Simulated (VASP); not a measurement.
Runs of VASP 6.6.1 on SiB3W. The structure is that of space group Pm-3m (No. 221), or close to it. The cells are those of the table. 

| task | cell | k mesh | gap on the mesh (eV) | pressure (GPa) | relaxed volume (Å³/atom) |
| --- | --- | --- | --- | --- | --- |
| relaxation of cell and atoms | relaxed from a = 3.741 Å, 5 atoms | 4 × 4 × 4 | - | 0.0 | (a) |
| single point | a = 3.831 Å, 5 atoms | 10 × 10 × 10 | none | 0.0 | - |
| relaxation of cell and atoms | relaxed from a = 3.827 Å, 5 atoms | 10 × 10 × 10 | - | 0.0 | 11.24 |
| single point | a = 3.827 Å, 5 atoms | 4 × 4 × 4 | none | 0.0 | - |
| single point | a = 3.741 Å, 5 atoms | 4 × 4 × 4 | none | 12.8 | - |

Alike in all rows: level PBE; potentials or basis VASP PAW PBE potentials, release 64 (Si, B, W_sv); no spin polarisation; cutoff (eV) 500; smearing gaussian 0.1 eV.

Problem. Estimate the missing entries.

Solution. (a) 11.22.

Caveats: some runs use coarse meshes; spin-orbit coupling is left out, which moves the levels of the heavy elements; the bands computed are all filled at some k points, so no gap is given (some runs).

A k mesh can miss the band edges, and the runs leave out spin-orbit coupling on W.

A gap of «none» marks levels without a gap at the run's occupations.

Wall-clock times with 5 atoms in the input: PBE single point (3 runs), 8 to 41 s each; PBE cell relaxation (2 runs), 25 to 87 s each. They ran on one MPI rank of Intel Xeon 6975P-C. Launch command: `mpirun -np 1 vasp_std > vasp.out`. Each time covers all that its run computed. The hosts were shared, so the times are rough.

Refining the calculation:

The output of one of the VASP runs behind these results (SiB3W, PBE, 4×4×4 mesh) holds a warning:

```
Your highest band is occupied at some k-points! Unless you are
performing a calculation for an insulator or semiconductor, without
unoccupied bands, you have included TOO FEW BANDS!! Please increase
the parameter NBANDS in file INCAR to ensure that the highest band
is unoccupied at all k-points. It is always recommended to include
a few unoccupied bands to accelerate the convergence of
molecular-dynamics runs (even for insulators or semiconductors),
since the presence of unoccupied bands improves wavefunction
prediction and helps to suppress 'band-crossings'.
```

With 17 bands the highest one wasn't always empty. A run without an empty band can't tell whether further states should be occupied, and if they should, its results are off.

So the calculation was run again with this line in the INCAR, all else as before:

```
NBANDS = 24
```

The warning no longer appears.

|  | first run | second run |
| --- | --- | --- |
| relaxed volume per atom (Å³) | 11.22 | 11.22 |

Here the values hardly move, which could only be known by checking.

Both runs used VASP 6.6.1, the later one in a build with local bug fixes. The second took 21 s on one core of an Intel Xeon 6975P-C, on a shared host.
